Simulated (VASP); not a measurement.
Here is a VASP 6.6.1 calculation.

INCAR

```
SYSTEM = TiSn
  PREC = Normal
  ENCUT = 520
  EDIFF = 1E-5
  ISMEAR = 0
  SIGMA = 0.15
  LREAL = Auto
  LASPH = .TRUE.
  NELM = 80
  ALGO = Fast
  ISIF = 2
  LWAVE = .FALSE.
  LCHARG = .FALSE.
  GGA = PE
```

Contents of KPOINTS:

```
regular mesh
0
G
  4 4 5
  0 0 0
```

POSCAR

```
TiSn
1.0
    6.3376420000      0.0000000000      0.0000000000
   -3.1688200000      5.4885580000      0.0000000000
    0.0000000000      0.0000000000      4.6140000000
Ti Sn
4 4
Direct
    0.0000000000      0.0000000000      0.0000000000
    0.0000000000      0.5000000000      0.0000000000
    0.5000000000      0.0000000000      0.0000000000
    0.5000000000      0.5000000000      0.0000000000
    0.3333335000      0.1666665000      0.5000000000
    0.3333335000      0.6666665000      0.5000000000
    0.8333335000      0.1666665000      0.5000000000
    0.8333335000      0.6666665000      0.5000000000
```

Potentials or basis: VASP PAW PBE potentials, release 64 (Ti_sv, Sn_d).

Launch:

```sh
$ cat potpaw_PBE.64/Ti_sv/POTCAR potpaw_PBE.64/Sn_d/POTCAR > POTCAR
$ mpirun -np 1 vasp_std > vasp.out
```

(1) What does it give for the band gap on the k mesh?

(2) Estimate the pressure.

Results:

(1) none (metal or under the smearing width).

(2) 0.1 GPa.

The PBE single point behind this (8 atoms in its input) needed 6.3 min on one MPI rank of Intel Xeon Platinum 8259CL (Skylake/Cascade Lake). The host was shared, so the time is rough.

A closer look at the VASP input:

The output of the VASP run above holds a warning:

```
You have a (more or less) 'small supercell' and for smaller cells
it is recommended to use the reciprocal-space projection scheme!
The real-space optimization is not efficient for small cells and it
is also less accurate ...
Therefore, set LREAL=.FALSE. in the INCAR file.
```

LREAL = Auto evaluates the projectors on a real-space grid. That approximation is meant to save time in large cells, and LREAL = .FALSE. avoids its error.

So the calculation was run again with this line in the INCAR, all else as before:

```
LREAL = .FALSE.
```

The warning no longer appears.

|  | first run | second run |
| --- | --- | --- |
| pressure (GPa) | 0.10 | 0.02 |

Here the changes are small in absolute terms, which could only be known by checking.

Both runs used VASP 6.6.1, the later one in a build with local bug fixes. The second took 222 s on one core of an Intel Xeon 6975P-C, on a shared host.
